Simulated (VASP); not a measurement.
# What goes wrong when the modes of Te2Mo are computed with a bad input, part 2 of 3

Some phonon runs on Te2Mo get a fault in the input on purpose. Which of them show, and how? The starting structure is a measured crystal structure from the Crystallography Open Database.

VASP 6.6.1.

The database entry behind the starting cell has ideal inner coordinates that were not refined, so it need not match the best structure at ambient conditions.

## (2) Reference modes (continued)

Level of this step: LDA; plane waves and PAW (Te, Mo_sv) (VASP).

From OUTCAR (step 2):

```text
ion  position               nearest neighbor table
   1  0.667  0.333  0.381-   6 2.69   6 2.69   6 2.69   3 3.60
   2  0.333  0.667  0.881-   5 2.69   5 2.69   5 2.69   4 3.60
   3  0.667  0.333  0.119-   6 2.69   6 2.69   6 2.69   1 3.60
   4  0.333  0.667  0.619-   5 2.69   5 2.69   5 2.69   2 3.60
   5  0.667  0.333  0.750-   2 2.69   4 2.69   2 2.69   4 2.69   2 2.69   4 2.69
   6  0.333  0.667  0.250-   1 2.69   3 2.69   1 2.69   3 2.69   1 2.69   3 2.69

  LATTYP: Found a hexagonal cell.
 ALAT       =     3.4743468299
 C/A-ratio  =     3.9630045813

 Subroutine GETGRP returns: Found 24 space group operations
 (whereof 12 operations were pure point group operations)

The static configuration has the point symmetry D_3d.
 The point group associated with its full space group is D_6h.

 Found     20 irreducible k-points:

   k-points           NKPTS =     20   k-points in BZ     NKDIM =     20   number of bands    NBANDS=     32

   dimension x,y,z NGX =    24 NGY =   24 NGZ =   96
   dimension x,y,z NGXF=    48 NGYF=   48 NGZF=  192

   ENCUT  =  450.0 eV  33.07 Ry    5.75 a.u.   6.01  6.01 23.82*2*pi/ulx,y,z

   NELECT =      52.0000    total number of electrons

 k-points in reciprocal lattice and weights: Automatic mesh
   0.00000000  0.00000000  0.00000000       0.008
   0.12500000  0.00000000  0.00000000       0.047
   0.25000000  0.00000000  0.00000000       0.047
   0.37500000  0.00000000  0.00000000       0.047
   0.50000000  0.00000000  0.00000000       0.023
   0.12500000  0.12500000  0.00000000       0.047
   0.25000000  0.12500000  0.00000000       0.094
   0.37500000  0.12500000  0.00000000       0.094
   0.25000000  0.25000000  0.00000000       0.047
[...]
0.25000000  0.25000000  0.50000000       0.047
   0.37500000  0.25000000  0.50000000       0.047

 average (electrostatic) potential at core
       1 -86.4591       2 -86.4591       3 -86.4591       4 -86.4591       5 -72.9641
       6 -72.9641

  Total       -0.0032883     -0.0032883     -0.0003861     -0.0000000      0.0000000     -0.0000000
  in kB       -0.0366021     -0.0366021     -0.0042977     -0.0000000      0.0000000     -0.0000000
  external PRESSURE =      -0.0258340 kB  Pullay stress =       0.0000000 kB

  energy-cutoff  :      450.00
  volume of cell :      143.94
      direct lattice vectors                 reciprocal lattice vectors
     3.474346830  0.000000000  0.000000000     0.287823884  0.166175197  0.000000000
    -1.737173415  3.008872616  0.000000000     0.000000000  0.332350394  0.000000000
     0.000000000  0.000000000 13.768852404     0.000000000  0.000000000  0.072627694

 POSITION                                       TOTAL-FORCE (eV/Angst)
 -----------------------------------------------------------------------------------
      1.73717      1.00296      5.24142         0.000000      0.000000      0.001819
     -0.00000      2.00592     12.12585         0.000000     -0.000000      0.001819
      1.73717      1.00296      1.64301         0.000000      0.000000     -0.001819
     -0.00000      2.00592      8.52743         0.000000      0.000000     -0.001819
      1.73717      1.00296     10.32664         0.000000     -0.000000      0.000000
     -0.00000      2.00592      3.44221        -0.000000      0.000000      0.000000
 -----------------------------------------------------------------------------------
    total drift:                                0.000000     -0.000000      0.000000

 MACROSCOPIC STATIC DIELECTRIC TENSOR (including local field effects in DFT)
 ------------------------------------------------------
          20.376652     0.000000    -0.000000
           0.000000    20.376652     0.000000
           0.000000    -0.000000    12.373279
 ------------------------------------------------------

 PIEZOELECTRIC TENSOR (including local field effects)  for field in x, y, z        (C/m^2)
          XX          YY          ZZ          XY          YZ          ZX
  --------------------------------------------------------------------------------
  x     0.00000     0.00000     0.00000     0.00000     0.00000     0.00000
  y     0.00000     0.00000     0.00000     0.00000     0.00000     0.00000
  z     0.00000     0.00000     0.00000     0.00000     0.00000     0.00000

 BORN EFFECTIVE CHARGES (including local field effects) (in |e|, cummulative output)
 ---------------------------------------------------------------------------------
 ion    1
    1     1.64870     0.00000     0.00000
    2     0.00000     1.64870     0.00000
    3    -0.00000     0.00000     0.94471
 ion    2
    1     1.64870     0.00000     0.00000
    2     0.00000     1.64870    -0.00000
    3     0.00000    -0.00000     0.94471
 ion    3
    1     1.64870     0.00000     0.00000
    2     0.00000     1.64870    -0.00000
    3     0.00000    -0.00000     0.94471
 ion    4
    1     1.64870     0.00000     0.00000
    2     0.00000     1.64870     0.00000
    3    -0.00000     0.00000     0.94471
 ion    5
    1    -3.29740    -0.00000     0.00000
    2    -0.00000    -3.29740     0.00000
    3     0.00000    -0.00000    -1.88943
 ion    6
    1    -3.29740    -0.00000     0.00000
    2    -0.00000    -3.29740     0.00000
    3    -0.00000    -0.00000    -1.88943

 Eigenvectors and eigenvalues of the dynamical matrix
 ----------------------------------------------------

   1 f  =    8.888750 THz    55.849661 2PiTHz  296.496772 cm-1    36.760898 meV
             X         Y         Z           dx          dy          dz
      1.737173  1.002958  5.241420    -0.000000   -0.000000   -0.262155
     -0.000000  2.005915 12.125846    -0.000000   -0.000000    0.262155
      1.737173  1.002958  1.643007    -0.000000   -0.000000   -0.262155
     -0.000000  2.005915  8.527433    -0.000000   -0.000000    0.262155
      1.737173  1.002958 10.326639    -0.000000   -0.000000   -0.602121
     -0.000000  2.005915  3.442213     0.000000    0.000000    0.602121

   2 f  =    8.688188 THz    54.589496 2PiTHz  289.806759 cm-1    35.931443 meV
             X         Y         Z           dx          dy          dz
      1.737173  1.002958  5.241420    -0.000000    0.000000    0.261408
     -0.000000  2.005915 12.125846    -0.000000    0.000000    0.261408
      1.737173  1.002958  1.643007    -0.000000    0.000000    0.261408
     -0.000000  2.005915  8.527433    -0.000000    0.000000    0.261408
      1.737173  1.002958 10.326639    -0.000000    0.000000   -0.602770
     -0.000000  2.005915  3.442213     0.000000   -0.000000   -0.602770

   3 f  =    7.160393 THz    44.990075 2PiTHz  238.844997 cm-1    29.612992 meV
             X         Y         Z           dx          dy          dz
      1.737173  1.002958  5.241420     0.240140    0.097625   -0.000000
     -0.000000  2.005915 12.125846    -0.240140   -0.097625    0.000000
      1.737173  1.002958  1.643007     0.240140    0.097625    0.000000
     -0.000000  2.005915  8.527433    -0.240140   -0.097625    0.000000
      1.737173  1.002958 10.326639     0.560134    0.227714   -0.000000
     -0.000000  2.005915  3.442213    -0.560134   -0.227714    0.000000

   4 f  =    7.160393 THz    44.990075 2PiTHz  238.844997 cm-1    29.612992 meV
             X         Y         Z           dx          dy          dz
      1.737173  1.002958  5.241420    -0.097625    0.240140   -0.000000
     -0.000000  2.005915 12.125846     0.097625   -0.240140   -0.000000
      1.737173  1.002958  1.643007    -0.097625    0.240140    0.000000
     -0.000000  2.005915  8.527433     0.097625   -0.240140    0.000000
      1.737173  1.002958 10.326639    -0.227714    0.560134    0.000000
     -0.000000  2.005915  3.442213     0.227714   -0.560134    0.000000

   5 f  =    7.157395 THz    44.971239 2PiTHz  238.744996 cm-1    29.600594 meV
             X         Y         Z           dx          dy          dz
      1.737173  1.002958  5.241420    -0.242092   -0.098418   -0.000000
     -0.000000  2.005915 12.125846    -0.242092   -0.098418   -0.000000
      1.737173  1.002958  1.643007    -0.242092   -0.098418    0.000000
     -0.000000  2.005915  8.527433    -0.242092   -0.098418    0.000000
      1.737173  1.002958 10.326639     0.558452    0.227029    0.000000
     -0.000000  2.005915  3.442213     0.558452    0.227029    0.000000

   6 f  =    7.157395 THz    44.971239 2PiTHz  238.744996 cm-1    29.600594 meV
             X         Y         Z           dx          dy          dz
      1.737173  1.002958  5.241420    -0.098418    0.242092   -0.000000
     -0.000000  2.005915 12.125846    -0.098418    0.242092    0.000000
      1.737173  1.002958  1.643007    -0.098418    0.242092    0.000000
     -0.000000  2.005915  8.527433    -0.098418    0.242092   -0.000000
      1.737173  1.002958 10.326639     0.227029   -0.558452    0.000000
     -0.000000  2.005915  3.442213     0.227029   -0.558452    0.000000

   7 f  =    5.337322 THz    33.535381 2PiTHz  178.033888 cm-1    22.073379 meV
             X         Y         Z           dx          dy          dz
      1.737173  1.002958  5.241420    -0.000000    0.000000   -0.500000
     -0.000000  2.005915 12.125846     0.000000    0.000000   -0.500000
      1.737173  1.002958  1.643007     0.000000    0.000000    0.500000
     -0.000000  2.005915  8.527433     0.000000    0.000000    0.500000
      1.737173  1.002958 10.326639    -0.000000   -0.000000    0.000000
     -0.000000  2.005915  3.442213    -0.000000    0.000000   -0.000000

   8 f  =    5.231001 THz    32.867350 2PiTHz  174.487417 cm-1    21.633673 meV
             X         Y         Z           dx          dy          dz
      1.737173  1.002958  5.241420     0.000000   -0.000000   -0.500000
     -0.000000  2.005915 12.125846     0.000000   -0.000000    0.500000
      1.737173  1.002958  1.643007    -0.000000    0.000000    0.500000
     -0.000000  2.005915  8.527433     0.000000    0.000000   -0.500000
      1.737173  1.002958 10.326639    -0.000000    0.000000   -0.000000
     -0.000000  2.005915  3.442213     0.000000    0.000000   -0.000000

   9 f  =    3.634334 THz    22.835195 2PiTHz  121.228337 cm-1    15.030391 meV
             X         Y         Z           dx          dy          dz
      1.737173  1.002958  5.241420     0.463187    0.188303    0.000000
     -0.000000  2.005915 12.125846     0.463187    0.188303   -0.000000
      1.737173  1.002958  1.643007    -0.463187   -0.188303   -0.000000
     -0.000000  2.005915  8.527433    -0.463187   -0.188303    0.000000
      1.737173  1.002958 10.326639    -0.000000    0.000000    0.000000
     -0.000000  2.005915  3.442213     0.000000    0.000000    0.000000

  10 f  =    3.634334 THz    22.835195 2PiTHz  121.228337 cm-1    15.030391 meV
             X         Y         Z           dx          dy          dz
      1.737173  1.002958  5.241420    -0.188303    0.463187   -0.000000
     -0.000000  2.005915 12.125846    -0.188303    0.463187    0.000000
      1.737173  1.002958  1.643007     0.188303   -0.463187    0.000000
     -0.000000  2.005915  8.527433     0.188303   -0.463187   -0.000000
      1.737173  1.002958 10.326639    -0.000000   -0.000000   -0.000000
     -0.000000  2.005915  3.442213    -0.000000    0.000000   -0.000000

  11 f  =    3.559301 THz    22.363751 2PiTHz  118.725517 cm-1    14.720081 meV
             X         Y         Z           dx          dy          dz
      1.737173  1.002958  5.241420    -0.463186   -0.188304   -0.000000
     -0.000000  2.005915 12.125846     0.463186    0.188304    0.000000
      1.737173  1.002958  1.643007     0.463186    0.188304    0.000000
     -0.000000  2.005915  8.527433    -0.463186   -0.188304   -0.000000
      1.737173  1.002958 10.326639    -0.000000   -0.000000   -0.000000
     -0.000000  2.005915  3.442213    -0.000000   -0.000000   -0.000000

  12 f  =    3.559301 THz    22.363751 2PiTHz  118.725517 cm-1    14.720081 meV
             X         Y         Z           dx          dy          dz
      1.737173  1.002958  5.241420    -0.188304    0.463186   -0.000000
     -0.000000  2.005915 12.125846     0.188304   -0.463186    0.000000
      1.737173  1.002958  1.643007     0.188304   -0.463186    0.000000
     -0.000000  2.005915  8.527433    -0.188304    0.463186   -0.000000
      1.737173  1.002958 10.326639    -0.000000   -0.000000    0.000000
     -0.000000  2.005915  3.442213    -0.000000    0.000000   -0.000000

  13 f  =    1.152676 THz     7.242475 2PiTHz   38.449122 cm-1     4.767081 meV
             X         Y         Z           dx          dy          dz
      1.737173  1.002958  5.241420    -0.000000   -0.000000    0.425764
     -0.000000  2.005915 12.125846     0.000000    0.000000   -0.425764
      1.737173  1.002958  1.643007    -0.000000   -0.000000    0.425764
     -0.000000  2.005915  8.527433     0.000000    0.000000   -0.425764
      1.737173  1.002958 10.326639     0.000000    0.000000   -0.370743
     -0.000000  2.005915  3.442213    -0.000000   -0.000000    0.370743
    [... 43 further lines ...]
      1.737173  1.002958 10.326639    -0.000000    0.000000    0.369687
     -0.000000  2.005915  3.442213    -0.000000    0.000000    0.369687

 MACROSCOPIC STATIC DIELECTRIC TENSOR IONIC CONTRIBUTION
 ------------------------------------------------------
           1.870521     0.000000     0.000000
           0.000000     1.870521    -0.000000
           0.000000    -0.000000     0.416783
 ------------------------------------------------------

 ELASTIC MODULI CONTR FROM IONIC RELAXATION (kBar)
 Direction    XX          YY          ZZ          XY          YZ          ZX
 --------------------------------------------------------------------------------
 XX        -332.3931   -184.4599   -669.8634     -0.0000      0.0000     -0.0000
 YY        -184.4599   -332.3931   -669.8634     -0.0000     -0.0000      0.0000
 ZZ        -669.8634   -669.8634  -1736.3425     -0.0000      0.0000     -0.0000
 XY          -0.0000     -0.0000     -0.0000    -73.9666     -0.0000      0.0000
 YZ          -0.0000      0.0000      0.0000     -0.0000   -866.9242     -0.0000
 ZX          -0.0000      0.0000     -0.0000     -0.0000     -0.0000   -612.0733
 --------------------------------------------------------------------------------

 PIEZOELECTRIC TENSOR IONIC CONTR  for field in x, y, z        (C/m^2)
          XX          YY          ZZ          XY          YZ          ZX
  --------------------------------------------------------------------------------
  x     0.00000     0.00000     0.00000    -0.00000    -0.00000     0.00000
  y     0.00000    -0.00000    -0.00000    -0.00000     0.00000    -0.00000
  z     0.00000    -0.00000    -0.00000    -0.00000     0.00000    -0.00000
```

Energies printed during the response cycles are not total energies of the cell.

Reference: the zone-centre modes are B1g (2) 296.5, A2u 289.8, A1g 178.0, B2u 174.5, E1g 121.2, E2u 118.7, B1g (1) 38.4, E2g 29.0 cm⁻¹ (levels within 1 cm⁻¹ of another are left out).

## (3) Modes with finite displacements, else as the reference

Against step 2 the input has IBRION = 6, NFREE = 2, POTIM = 0.015 and no LEPSILON (also changed: NSW).

INCAR reads:

```
SYSTEM = Te2Mo
PREC = Accurate
ENCUT = 450
EDIFF = 1E-08
NELM = 100
ISMEAR = 0
SIGMA = 0.03
LREAL = .FALSE.
ALGO = Normal
GGA = CA
NBANDS = 32
LORBIT = 11
LWAVE = .FALSE.
LCHARG = .FALSE.
KPAR = 4
IBRION = 6
NFREE = 2
POTIM = 0.015
NSW = 1
ISIF = 2
```

POSCAR reads:

```
Te2Mo
1.0
    3.4743468299      0.0000000000      0.0000000000
   -1.7371734149      3.0088726162      0.0000000000
    0.0000000000      0.0000000000     13.7688524040
Te Mo
4 2
Direct
    0.6666666667      0.3333333333      0.3806722167
    0.3333333333      0.6666666667      0.8806722167
    0.6666666667      0.3333333333      0.1193277833
    0.3333333333      0.6666666667      0.6193277833
    0.6666666667      0.3333333333      0.7500000000
    0.3333333333      0.6666666667      0.2500000000
```

KPOINTS reads:

```
Automatic mesh
0
Gamma
8 8 2
0 0 0
```

PAW data sets: Te and Mo_sv (LDA family, release 64).

Run with:

```
$ mpirun -np 4 vasp_std
```

The program printed:

```text
[... set-up lines as in an earlier step ...]
 entering main loop
       N       E                     dE             d eps       ncg     rms          rms(c)
[... 19 cycles as in an earlier step ...]
   1 F= -.41262049E+02 E0= -.41262049E+02  d E =-.253821E-51
[... from here on, the cycles between the ionic steps are left out ...]
   2 F= -.41261254E+02 E0= -.41261254E+02  d E =-.572839E-52
   3 F= -.41261254E+02 E0= -.41261254E+02  d E =-.408449E-52
   4 F= -.41260634E+02 E0= -.41260634E+02  d E =-.495921E-51
   5 F= -.41260564E+02 E0= -.41260564E+02  d E =-.199431E-50
   6 F= -.41260394E+02 E0= -.41260394E+02  d E =-.420799E-50
   7 F= -.41260394E+02 E0= -.41260394E+02  d E =-.150540E-11
   8 F= -.41259562E+02 E0= -.41259562E+02  d E =-.161443E-47
   9 F= -.41259562E+02 E0= -.41259562E+02  d E =-.638693E-51
 Finite differences progress:
  Degree of freedom:   4/  4
  Displacement:        2/  2
  Total:               8/  8
```

It took 2.3 min on 4 MPI ranks of AMD EPYC 9R45, shared host; peak memory 1.7 GiB; 9.1 min of CPU time.

OUTCAR, selected parts (step 3):

```text
  Total        0.0031913      0.0031913      0.0083335      0.0000000      0.0000000     -0.0000000
  in kB        0.0355229      0.0355229      0.0927610      0.0000000      0.0000000     -0.0000000
  external PRESSURE =       0.0546023 kB  Pullay stress =       0.0000000 kB

 POSITION                                       TOTAL-FORCE (eV/Angst)
 -----------------------------------------------------------------------------------
      1.73717      1.00296      5.24142        -0.000000     -0.000000      0.003864
     -0.00000      2.00592     12.12585        -0.000000     -0.000000     -0.158348
      1.73717      1.00296      1.64301         0.000000      0.000000      0.000166
     -0.00000      2.00592      8.52743         0.000000      0.000000     -0.168770
      1.73717      1.00296     10.31164        -0.000000      0.000000      0.331675
     -0.00000      2.00592      3.44221         0.000000     -0.000000     -0.008586
 -----------------------------------------------------------------------------------
    total drift:                                0.000000     -0.000000     -0.000073

  FREE ENERGIE OF THE ION-ELECTRON SYSTEM (eV)
  ---------------------------------------------------
  free  energy   TOTEN  =       -41.2595620347 eV

  energy  without entropy=      -41.2595620347  energy(sigma->0) =      -41.25956203

[... 2 parts as in an earlier step ...]

[... 1 further part left out ...]
[key lines of the parts left out:]
E-fermi :   8.8809
```

The last energy, forces and stress in OUTCAR belong to the last displaced cell, not to that of POSCAR.

With finite displacements, else as the reference the compared modes are at the top B1g (2) 296.2, A2u 289.8 cm⁻¹, at the bottom B1g (1) 39.0, E2g 29.0 cm⁻¹, with 4 more of the listed ones between; the largest shift among the levels compared is +0.6 cm⁻¹, in B1g (1), from the reference.

## Rerun: too coarse a k mesh for the dielectric tensor

The dielectric tensor of the phonon run of Te2Mo at LDA with 23.99 Å³ of cell an atom, ENCUT = 450, a 8×8×2 mesh and EDIFF = 1e-08 comes from a 8×8×2 mesh. It converges far more slowly with the k mesh than the energy does, because the transitions with the least energy weigh most and often lie in a small part of the zone. VASP doesn't warn of that, so only denser meshes can show it.

The rerun has a denser mesh (without the modes, to save time). It turns LASPH on too, which matters little in the LDA. Changes to INCAR:

```diff
-IBRION = 8
+LASPH = .TRUE.
```

KPOINTS:

```
Automatic mesh
0
Gamma
16 16 4
0 0 0
```

The runs side by side:

| run | k mesh | ε∞ xx | ε∞ zz | Born charge zz of the first Te (e) | Born charge zz of the first Mo (e) | wall time |
| --- | --- | --- | --- | --- | --- | --- |
| first run | 8×8×2 | 20.377 | 12.373 | 0.945 | -1.889 | 5.9 min |
| the same again | 8×8×2 | 20.377 | 12.373 | 0.945 | -1.889 | 2.9 min |
| test | 12×12×3 | 20.189 | 12.083 | 0.962 | -1.925 | 3 min |
| rerun | 16×16×4 | 20.187 | 12.053 | 0.964 | -1.927 | 7.1 min |

The last step of the series changes these results by at most 0.030 in ε∞ and 0.003 e, which is about how well the rerun is converged in this setting. The first run was on 4 MPI ranks of AMD EPYC 9R45 (Zen 5), shared host. The new runs used another build of VASP 6.6.1, on 16 MPI ranks of AMD EPYC (Zen 3) in a virtual machine, shared host.

ε∞ zz goes from 12.373 to 12.053 (-2.6 %). The new values replace the first ones. Whatever else rests on the first run is still printed as it gave it, and may be off too.

(Part 2 of 3 ends here.)

[Lines on the potential files, build, host, timing and source positions are cut from VASP's logs without a mark.]

[Logs are printed without paths, hosts, clocks, repeated set-up lines and the standing remarks that a program may print on its own settings, such as how far it seeks lower states.]

[Hosts, paths, dates, database ids (printed as entryN), source tags and the programs' standing remarks are cut or masked in the printed files.]
